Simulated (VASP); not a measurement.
# AlCo: which input changes matter, part 3 of 3

Which changes to a sound input spoil a run on AlCo, which are harmless, and which give a warning? All runs use PBE. The start is a computed cell from the Materials Project.

VASP 6.6.1, plane waves and PAW; the level of theory is named at each step.

Still holding for the runs below: The k-mesh is coarse for a metal.

So far. Step 3 (Total energy, forces and stress (PBE) with a changed …): Against the reference run the energy at zero smearing moves by +0.00 meV an atom and the pressure by -0.37 GPa. Step 6 (Full relaxation (PBE) with a changed input): It ends with forces that vanish by symmetry and a pressure of -0.01 GPa.

### Step 8. A single point (PBE) with a changed input, try 2

Level of this step: PBE, spin-polarised from a ferromagnetic start (one magnetic atom a cell); plane waves and PAW (Al, Co) (VASP).

A single point gives energy, forces and stress at these settings. Some settings are moved from the usual, to see what they do.

INCAR

```
SYSTEM = AlCo
PREC = Accurate
ENCUT = 700
EDIFF = 1E-06
NELM = 100
ISMEAR = -1
SIGMA = 0.05
LREAL = .FALSE.
ALGO = All
GGA = PE
NBANDS = 15
ISPIN = 2
MAGMOM = 0 2
LASPH = .TRUE.
LMAXMIX = 4
LORBIT = 11
LWAVE = .FALSE.
LCHARG = .FALSE.
KPAR = 2
ISIF = 2
KSPACING = 0.5
```

POSCAR

```
AlCo
1.0
    2.8194032100      0.0000000000      0.0000000000
    0.0000000000      2.8194032100      0.0000000000
    0.0000000000      0.0000000000      2.8194032100
Al Co
1 1
Direct
    0.0000000000      0.0000000000      0.0000000000
    0.5000000000      0.5000000000      0.5000000000
```

PAW data sets: Al and Co (PBE family, release 64).

Command:

```console
mpirun -np 2 vasp_std
```

Log:

```text
[banner, memory and clock lines left out]
running    2 mpi-ranks, on    1 nodes
 distrk:  each k-point on    1 cores,    2 groups
 distr:  one band on    1 cores,    1 groups

 POSCAR found type information on POSCAR AlCo
 POSCAR found :  2 types and       2 ions
 LDA part: xc-table for (Slater+PW92), standard interpolation
 INCAR ok, starting setup
 POSCAR ok, starting setup
 FFT: planning ... GRIDC
 FFT: planning ... GRID_SOFT
 FFT: planning ... GRID
 WAVECAR not read
 entering main loop
       N       E                     dE             d eps       ncg     rms           ort
DAV:   1     0.478350033848E+02    0.47835E+02   -0.79075E+03   150   0.137E+03
DAV:   2    -0.109646472421E+02   -0.58800E+02   -0.53382E+02   150   0.189E+02
DAV:   3    -0.131799083219E+02   -0.22153E+01   -0.21966E+01   150   0.394E+01
DAV:   4    -0.132128842177E+02   -0.32976E-01   -0.32963E-01   150   0.425E+00
DAV:   5    -0.132140748208E+02   -0.11906E-02   -0.11906E-02   150   0.889E-01
SDA:   6    -0.197998858031E+01    0.11234E+02   -0.11906E-02   150   0.843E+02   0.000E+00
 gam= 0.000 g(H,U,f)=  0.215E+02 0.605E+02 0.229E+01 ort(H,U,f) = 0.000E+00 0.000E+00 0.000E+00
 gam= 0.000 trial= 0.400  step=  0.2107 mean=  0.4000
CGA:   7    -0.112965646686E+02   -0.93166E+01   -0.88798E+01   150   0.146E+01   0.445E+00
 gam= 0.017 g(H,U,f)=  0.910E+00 0.446E+00 0.105E+00 ort(H,U,f) =-0.484E+01 0.501E+01 0.273E+00
 gam= 0.017 trial= 0.381  step=  0.7702 mean=  0.3811
CGA:   8    -0.118470521645E+02   -0.55049E+00   -0.56544E+00   150   0.455E+00  -0.945E-01
 gam= 0.311 g(H,U,f)=  0.137E+00 0.252E+00 0.661E-01 ort(H,U,f) = 0.203E+00-0.383E+00 0.847E-01
 gam= 0.311 trial= 0.420  step=  0.2904 mean=  0.4200
CGA:   9    -0.119088442611E+02   -0.61792E-01   -0.61750E-01   150   0.135E+00  -0.580E-03
 gam= 0.298 g(H,U,f)=  0.726E-01 0.152E-01 0.475E-01 ort(H,U,f) =-0.889E-01 0.251E-01 0.632E-01
 gam= 0.298 trial= 0.407  step=  0.7136 mean=  0.4070
CGA:  10    -0.119572081766E+02   -0.48364E-01   -0.48223E-01   150   0.856E-01   0.237E-02
 gam= 0.632 g(H,U,f)=  0.448E-01 0.361E-01 0.469E-02 ort(H,U,f) = 0.130E-02-0.589E-02 0.696E-02
 gam= 0.632 trial= 0.438  step=  0.3266 mean=  0.4377
CGA:  11    -0.119709637481E+02   -0.13756E-01   -0.14222E-01   150   0.185E-01   0.189E-02
 gam= 0.216 g(H,U,f)=  0.886E-02 0.621E-02 0.341E-02 ort(H,U,f) =-0.145E-01 0.915E-02 0.728E-02
 gam= 0.216 trial= 0.427  step=  1.7959 mean=  0.4266
  continued last = 1.440  step=  1.1737 harm=  1.2200 4th-ord=  1.1737
  continued last = 0.960  step=  1.1836 harm=  1.1857 4th-ord=  1.1836
  steps along line     -0.42658E-04   0.42658E-04   0.42658E+00   0.14397E+01   0.95980E+00
  energies along line   0.80589E-06  -0.80589E-06  -0.71018E-02  -0.11908E-01  -0.12034E-01
CGA:  12    -0.119834328688E+02   -0.12469E-01   -0.12515E-01   150   0.120E-01  -0.143E-03
 gam= 0.651 g(H,U,f)=  0.426E-02 0.768E-02 0.850E-04 ort(H,U,f) =-0.305E-02 0.318E-02-0.270E-03
 gam= 0.651 trial= 0.502  step=  0.5451 mean=  0.5023
CGA:  13    -0.119866662117E+02   -0.32333E-02   -0.32520E-02   150   0.911E-02  -0.521E-03
 gam= 0.758 g(H,U,f)=  0.539E-02 0.291E-02 0.815E-03 ort(H,U,f) =-0.485E-03-0.624E-03 0.587E-03
 gam= 0.758 trial= 0.507  step=  0.5609 mean=  0.5066
CGA:  14    -0.119891176265E+02   -0.24514E-02   -0.24450E-02   150   0.134E-02   0.144E-03
 gam= 0.147 g(H,U,f)=  0.622E-03 0.413E-03 0.308E-03 ort(H,U,f) =-0.679E-03 0.123E-02-0.410E-03
 gam= 0.147 trial= 0.512  step=  0.6683 mean=  0.5120
CGA:  15    -0.119895754222E+02   -0.45780E-03   -0.45599E-03   150   0.170E-02   0.163E-04
 gam= 1.263 g(H,U,f)=  0.687E-03 0.871E-03 0.138E-03 ort(H,U,f) = 0.133E-04-0.494E-04 0.524E-04
 gam= 1.263 trial= 0.528  step=  0.4923 mean=  0.5276
CGA:  16    -0.119899989336E+02   -0.42351E-03   -0.42278E-03   150   0.274E-03  -0.178E-04
 gam= 0.161 g(H,U,f)=  0.200E-03 0.316E-04 0.424E-04 ort(H,U,f) =-0.389E-03 0.225E-03 0.145E-03
 gam= 0.161 trial= 0.524  step=  0.9424 mean=  0.5241
CGA:  17    -0.119901261167E+02   -0.12718E-03   -0.12760E-03   150   0.141E-03  -0.172E-05
 gam= 0.515 g(H,U,f)=  0.643E-04 0.641E-04 0.124E-04 ort(H,U,f) =-0.109E-04-0.157E-04 0.249E-04
 gam= 0.515 trial= 0.566  step=  0.3320 mean=  0.5659
CGA:  18    -0.119901493066E+02   -0.23190E-04   -0.23227E-04   150   0.409E-04  -0.631E-06
 gam= 0.290 g(H,U,f)=  0.334E-04 0.530E-05 0.216E-05 ort(H,U,f) =-0.693E-06-0.714E-05 0.720E-05
 gam= 0.290 trial= 0.543  step=  0.7977 mean=  0.5425
CGA:  19    -0.119901653458E+02   -0.16039E-04   -0.16220E-04   150   0.389E-05  -0.141E-05
 gam= 0.095 g(H,U,f)=  0.284E-05 0.937E-06 0.115E-06 ort(H,U,f) =-0.228E-05 0.480E-06 0.389E-06
 gam= 0.095 trial= 0.568  step=  0.6483 mean=  0.5680
CGA:  20    -0.119901665518E+02   -0.12059E-05   -0.12166E-05   150   0.361E-05  -0.231E-06
 gam= 0.928 g(H,U,f)=  0.111E-05 0.237E-05 0.129E-06 ort(H,U,f) =-0.414E-06 0.250E-06-0.662E-07
 gam= 0.928 trial= 0.576  step=  0.4364 mean=  0.5761
CGA:  21    -0.119901673041E+02   -0.75228E-06   -0.74039E-06   150   0.647E-06  -0.175E-06
 gam= 0.179 g(H,U,f)=  0.403E-06 0.213E-06 0.310E-07 ort(H,U,f) =-0.470E-06 0.287E-06 0.757E-08
 gam= 0.179 trial= 0.562  step=  0.8302 mean=  0.5621
 final diagonalization occupied
   1 F= -.11990167E+02 E0= -.11986857E+02  d E =-.661988E-02  mag=    -0.0002
```

The job ended after 16 s (2 MPI ranks of Intel Xeon Platinum 8375C at 2.90GHz (Ice Lake), shared host; peak memory 0.28 GiB; 31 s of CPU time).

Parts of OUTCAR (step 8):

```text
   k-points           NKPTS =     10   k-points in BZ     NKDIM =     10   number of bands    NBANDS=     15

   ENCUT  =  700.0 eV  51.45 Ry    7.17 a.u.   6.08  6.08  6.08*2*pi/ulx,y,z

   NELECT =      12.0000    total number of electrons

 E-fermi :  10.9839

 spin component 1
 k-point     1 :       0.0000    0.0000    0.0000
  band No.  band energies     occupation
    ...
      2       7.8864      1.00000
      3       7.8864      1.00000
      4      10.1031      1.00000
      5      10.1031      1.00000
      6      10.1031      1.00000
      7      17.1444      0.00000
      8      17.1444      0.00000
      9      17.1444      0.00000
     10      19.8740      0.00000
     11      19.8740      0.00000
    ...

 k-point     2 :       0.2000    0.0000    0.0000
  band No.  band energies     occupation
    ...
      2       7.6935      1.00000
      3       8.0869      1.00000
      4       9.7504      1.00000
      5       9.7504      1.00000
      6      10.1432      1.00000
      7      13.4504      0.00000
      8      18.1597      0.00000
      9      18.1597      0.00000
     10      19.7557      0.00000
     11      23.0209      0.00000
    ...

  Total        0.8539596      0.8539596      0.8539596      0.0000000      0.0000000     -0.0000000
  in kB       61.0486911     61.0486911     61.0486911      0.0000000      0.0000000     -0.0000000
  external PRESSURE =      61.0486911 kB  Pullay stress =       0.0000000 kB

  FREE ENERGIE OF THE ION-ELECTRON SYSTEM (eV)
  ---------------------------------------------------
  free  energy   TOTEN  =       -11.9901673041 eV

  energy  without entropy=      -11.9835474276  energy(sigma->0) =      -11.98685737

 magnetization (x)
# of ion       s       p       d       tot
------------------------------------------
    1        0.000   0.000   0.000   0.000
    2        0.000   0.000  -0.001  -0.001
--------------------------------------------------
tot          0.000   0.000  -0.001  -0.000

[... 4 parts as in an earlier step ...]

[... 17 further parts left out ...]
```

The run converged; its settings lie outside those of the reference runs, so its numbers are set aside.

Against the sound run on this cell (reference run) the energy at zero smearing moves by -4.6 meV an atom and the pressure by -0.19 GPa.

Settings moved from the usual: ENCUT = 700, ALGO = All and KSPACING = 0.5.

The mesh holds 10 irreducible points against 35. ALGO acts on the way to self-consistency or on speed; a fully converged result doesn't depend on them, though slow mixing can meet EDIFF with the stress still off.

### Step 9. Full relaxation (PBE)

Properties are meant for the cell that this level of theory prefers, so cell and atoms are relaxed first (ISIF = 3) until forces and stress are small; EDIFFG sets the threshold.

INCAR

```
SYSTEM = AlCo
PREC = Accurate
ENCUT = 400
EDIFF = 1E-06
NELM = 100
ISMEAR = -1
SIGMA = 0.05
LREAL = .FALSE.
ALGO = Normal
GGA = PE
NBANDS = 15
ISPIN = 2
MAGMOM = 0 2
LASPH = .TRUE.
LMAXMIX = 4
LORBIT = 11
LWAVE = .FALSE.
LCHARG = .FALSE.
KPAR = 2
IBRION = 2
NSW = 60
ISIF = 3
EDIFFG = -0.01
```

POSCAR is that of step 8.

KPOINTS

```
Automatic mesh
0
Gamma
9 9 9
0 0 0
```

Command:

```console
mpirun -np 2 vasp_std
```

Log:

```text
[... set-up lines as in an earlier step ...]
 entering main loop
       N       E                     dE             d eps       ncg     rms          rms(c)
[... 14 cycles as in an earlier step ...]
   1 F= -.11979837E+02 E0= -.11977673E+02  d E =-.119798E+02  mag=     0.0002
 curvature:   0.00 expect dE= 0.000E+00 dE for cont linesearch  0.000E+00
 trial: gam= 0.00000 g(F)=  0.000E+00 g(S)=  0.561E-01 ort = 0.000E+00 (trialstep = 0.100E+01)
 search vector abs. value=  0.561E-01
 bond charge predicted
       N       E                     dE             d eps       ncg     rms          rms(c)
[... 8 cycles as in an earlier step ...]
   2 F= -.11981409E+02 E0= -.11978794E+02  d E =-.157181E-02  mag=    -0.0000
 trial-energy change:   -0.001572  1 .order   -0.003240   -0.056118    0.049638
 step:   0.5070(harm=  0.5306)  dis= 0.00000  next Energy=   -11.993845 (dE=-0.140E-01)
 bond charge predicted
       N       E                     dE             d eps       ncg     rms          rms(c)
[... 8 cycles as in an earlier step ...]
   3 F= -.11993632E+02 E0= -.11991249E+02  d E =-.137950E-01  mag=     0.0000
 curvature:  -0.26 expect dE=-0.455E-07 dE for cont linesearch -0.455E-07
 trial: gam= 0.00000 g(F)=  0.215E-64 g(S)=  0.172E-06 ort =-0.982E-04 (trialstep = 0.901E+00)
 search vector abs. value=  0.172E-06
 reached required accuracy - stopping structural energy minimisation
```

Wall time 29 s (2 MPI ranks); peak memory 0.25 GiB.

Parts of OUTCAR (step 9):

```text
   NELECT =      12.0000    total number of electrons

 E-fermi :  10.5714

[... 23 parts as in an earlier step ...]

[... 2 further parts left out ...]
```

CONTCAR:

```
AlCo
   1.00000000000000
     2.8497658087956013    0.0000000000000000   -0.0000000000000000
    -0.0000000000000000    2.8497658087956013   -0.0000000000000000
     0.0000000000000000    0.0000000000000000    2.8497658087956013
  Al              Co
     1     1
Direct
     0.0000000000000000    0.0000000000000000    0.0000000000000000
     0.5000000000000000    0.5000000000000000    0.5000000000000000
```

Relaxation path:

| step | energy less that of the first step (eV) | largest force (eV/Å) | pressure (GPa) | volume (Å³) |
| --- | --- | --- | --- | --- |
| 1 | 0.0000 | 0.0000 | 6.30 | 22.41 |
| 2 | -0.0016 | 0.0000 | -5.23 | 23.87 |
| 3 | -0.0138 | 0.0000 | -0.01 | 23.14 |

| conventional cell, symmetrised | before | after | change |
| --- | --- | --- | --- |
| a (Å) | 2.819 | 2.850 | +1.1 % |
| b (Å) | 2.819 | 2.850 | +1.1 % |
| c (Å) | 2.819 | 2.850 | +1.1 % |
| volume (Å³/atom) | 11.21 | 11.57 | +3.3 % |

The relaxed structure:

```xyz
2
Lattice="2.8498 0.0000 0.0000 0.0000 2.8498 0.0000 0.0000 0.0000 2.8498" Properties=species:S:1:pos:R:3 pbc="T T T"
Al    0.0000    0.0000    0.0000
Co    1.4249    1.4249    1.4249
```

It ends with forces that vanish by symmetry and a pressure of -0.01 GPa.

### Step 10. Side by side

| changed | job | ended | energy (meV/atom) | pressure (GPa) | volume (%) |
| --- | --- | --- | --- | --- | --- |
| NELMDL = -8, ALGO = Fast | single point | converged, with a warning or advice | +0.00 | -0.37 | - |
| LDAU = True, LDAUTYPE = 2, LDAUL = 2 2 2 2 2, LDAUU = 4 | single point | refused | - | - | - |
| ISYM = 1, NELMDL = -12, NBANDS = 7 | single point | converged, with a warning or advice | +0.00 | -0.01 | - |
| EDIFFG = -0.05 | relaxation | converged | - | - | +0.0 |
| POTIM = 2.0, IBRION = 3 | relaxation | crashed | - | - | - |
| ENCUT = 700, ALGO = All, KSPACING = 0.5 | single point | converged | -4.59 | -0.19 | - |

### Step 11. Results

```yaml
nelmdl_minus_8_algo_fast_single_point: converged, with a warning or advice, +0.00 meV/atom
ldau_true_ldautype_2_ldaul_2_2_2_2_2_ldauu_4_single_point: refused
isym_1_nelmdl_minus_12_nbands_7_single_point: converged, with a warning or advice, +0.00 meV/atom
ediffg_minus_0p05_relaxation: converged, volume +0.0 %
potim_2p0_ibrion_3_relaxation: crashed
encut_700_algo_all_kspacing_0p5_single_point: converged, -4.59 meV/atom
```

In words: Changes that show themselves, by a stop, a warning or no convergence: NELMDL = -8, ALGO = Fast; LDAU = True, LDAUTYPE = 2, LDAUL = 2 2 2 2 2, LDAUU = 4; ISYM = 1, NELMDL = -12, NBANDS = 7; POTIM = 2.0, IBRION = 3 (where several settings stand together, the step names the one at fault, if it is known). Changes with no effect beyond 1 meV an atom and 0.1 GPa here: ISYM = 1, NELMDL = -12, NBANDS = 7. Differences of single points are from the reference run, and of volumes from the sound relaxation. The k-sampling is coarse for a metal, so the Fermi level, moments, pressures and the shape of the cell carry errors. Only the typed magnetic starts were tried, so the magnetic ground state may differ and with it the other results.

[Lines on the potential files, build, host, timing and source positions are cut from VASP's logs without a mark.]

[Logs are printed without paths, hosts, clocks, repeated set-up lines and the standing remarks that a program may print on its own settings, such as how far it seeks lower states.]

[Hosts, paths, dates, database ids (printed as entryN), source tags and the programs' standing remarks are cut or masked in the printed files.]

[In band tables of VASP the shares of atoms and orbitals are scaled to a sum of 1 inside the atoms' spheres.]
